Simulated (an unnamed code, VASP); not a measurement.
**Ce3CoBr3 in VASP and in the unnamed code**

```xyz
7
Lattice="5.9065 0.0000 0.0000 0.0000 5.9065 0.0000 0.0000 0.0000 5.9065" Properties=species:S:1:pos:R:3 pbc="T T T"
Ce    2.9533    2.9533    0.0000
Ce    0.0000    2.9533    2.9533
Ce    2.9533    0.0000    2.9533
Co    2.9533    2.9533    2.9533
Br    2.9533    0.0000    0.0000
Br    0.0000    2.9533    0.0000
Br    0.0000    0.0000    2.9533
```

Alike in both runs: task relaxation of cell and atoms; functional PBEsol; k mesh 3 × 3 × 3; no spin polarisation.

```csv
,VASP,unnamed code
version,VASP 6.6.1,unnamed code
potentials or method,"VASP PAW PBE potentials, release 64 (Ce, Co, Br), cutoff 600 eV",PAW plane waves
occupations,"fermi-dirac, width 0.1 eV",fermi-dirac
valence electrons in the cell,66,74
```

|  | VASP | unnamed code | unnamed code less VASP |
| --- | --- | --- | --- |
| gap on the k mesh at the Fermi level, each at its own relaxed structure (eV) | none | none | - |
| relaxed volume (Å³/atom) | 27.42 | 27.55 | +0.129 |
| relaxed length of the cell vector where the two differ most in proportion (Å) | 5.768 | 5.777 | +0.0090 |

VASP's potentials were made for PBE, not for PBEsol. A gap of «none» marks a metal or a gap that the smearing closes. VASP's potentials hold 66 valence electrons a cell and the unnamed code's 74, so a difference there can come from the potentials and not from the codes.

Neither program's run includes spin-orbit coupling.

Checking the settings:

The output of the VASP run above holds a warning:

```
Your highest band is occupied at some k-points! Unless you are
performing a calculation for an insulator or semiconductor, without
unoccupied bands, you have included TOO FEW BANDS!! Please increase
the parameter NBANDS in file INCAR to ensure that the highest band
is unoccupied at all k-points. It is always recommended to include
a few unoccupied bands to accelerate the convergence of
molecular-dynamics runs (even for insulators or semiconductors),
since the presence of unoccupied bands improves wavefunction
prediction and helps to suppress 'band-crossings'.
```

With 39 bands the highest one wasn't always empty. A run without an empty band can't tell whether further states should be occupied, and if they should, its results are off.

So the calculation was run again with this line in the INCAR, all else as before:

```
NBANDS = 55
```

The warning no longer appears.

|  | first run | second run |
| --- | --- | --- |
| energy per atom, σ → 0 (eV) | -5.6133 | -5.6103 |
| relaxed volume per atom (Å³) | 27.42 | 27.49 |
| relaxed length of the first cell vector (Å) | 5.768 | 5.773 |

With the change the energy per atom rises by 0.0030 eV. As far as this setting goes, the second run's values are the better ones. The other settings and the input cell are as before, and weren't tested.

Both runs used VASP 6.6.1, the later one in a build with local bug fixes that don't change this comparison.

Launch command of the unnamed-code run: `dft run input.yaml --threads 1 --pin off --max-ram 2560MiB --backend cpu --events-out ev --progress --plain --runs-dir out`
